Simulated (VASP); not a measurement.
MgO:

```xyz
2
Lattice="2.1085 2.1085 0.0000 -2.1085 2.1085 0.0000 0.0000 2.1085 2.1085" Properties=species:S:1:pos:R:3 pbc="T T T"
Mg    0.0000    0.0000    0.0000
O     0.0000    2.1085    0.0000
```

| Item | Value |
| --- | --- |
| Program | VASP 6.6.1 |
| Task | relaxation of cell and atoms |
| Functional | LDA |
| Potentials or basis | VASP PAW LDA potentials, release 64 (Mg_sv, O) |
| Cutoff | 600 eV |
| k mesh | 14 × 14 × 14 |
| Occupations | fermi-dirac, width 0.05 eV |
| Spin | no spin polarisation |

At the start: pressure -6.3 GPa; volume 9.37 Å³/atom.

Question: Where does the relaxation end?

Answer: Over 3 steps the energy falls by 7.3 meV/atom and the volume is 9.01 Å³/atom (-3.9 %); space group Fm-3m (No. 225, to 0.05 Å).

The path:
| step | energy change (eV) | largest force (eV/Å) | pressure (GPa) | volume (Å³) |
| --- | --- | --- | --- | --- |
| 1 | 0.0000 | 0.0000 | -6.30 | 18.75 |
| 2 | -0.0127 | 0.0000 | 2.49 | 17.77 |
| 3 | -0.0147 | 0.0000 | 0.00 | 18.02 |

Final structure:
```
Mg O
1.0
     2.08090    2.08090    0.00000
    -2.08090    2.08090    0.00000
     0.00000    2.08090    2.08090
Mg O
1 1
Direct
  0.00000 0.00000 0.00000
  0.50000 0.50000 0.00000
```

Caveat: the cutoff is under 1.25 times the usual one of these potentials, so pressure, stress and relaxed cells hold a basis-set (Pulay) error.

A second look at the settings:

A setting needs another look in the VASP run above. ENCUT = 600 eV leaves little margin over the default cutoff (ENMAX) of the Mg_sv potential. An incomplete basis shows most in the stress, where it acts as a false pressure (Pulay stress), and so also in a relaxed cell. The usual choice for stresses is about 1.3 times the largest ENMAX.

So the calculation was run again with this line in the INCAR, and nothing else changed:

```
ENCUT = 650
```

|  | first run | second run |
| --- | --- | --- |
| relaxed volume per atom (Å³) | 9.01 | 8.99 |

Here the values hardly move, which could only be known by checking.

Both runs used VASP 6.6.1, the later one in a build with local bug fixes that don't change this comparison. The second took 73 s on one core of an Intel Xeon Platinum 8375C, on a shared host.

Command line:

```sh
cat potpaw_LDA.64/Mg_sv/POTCAR potpaw_LDA.64/O/POTCAR > POTCAR
mpirun -np 1 vasp_std > vasp.out
```
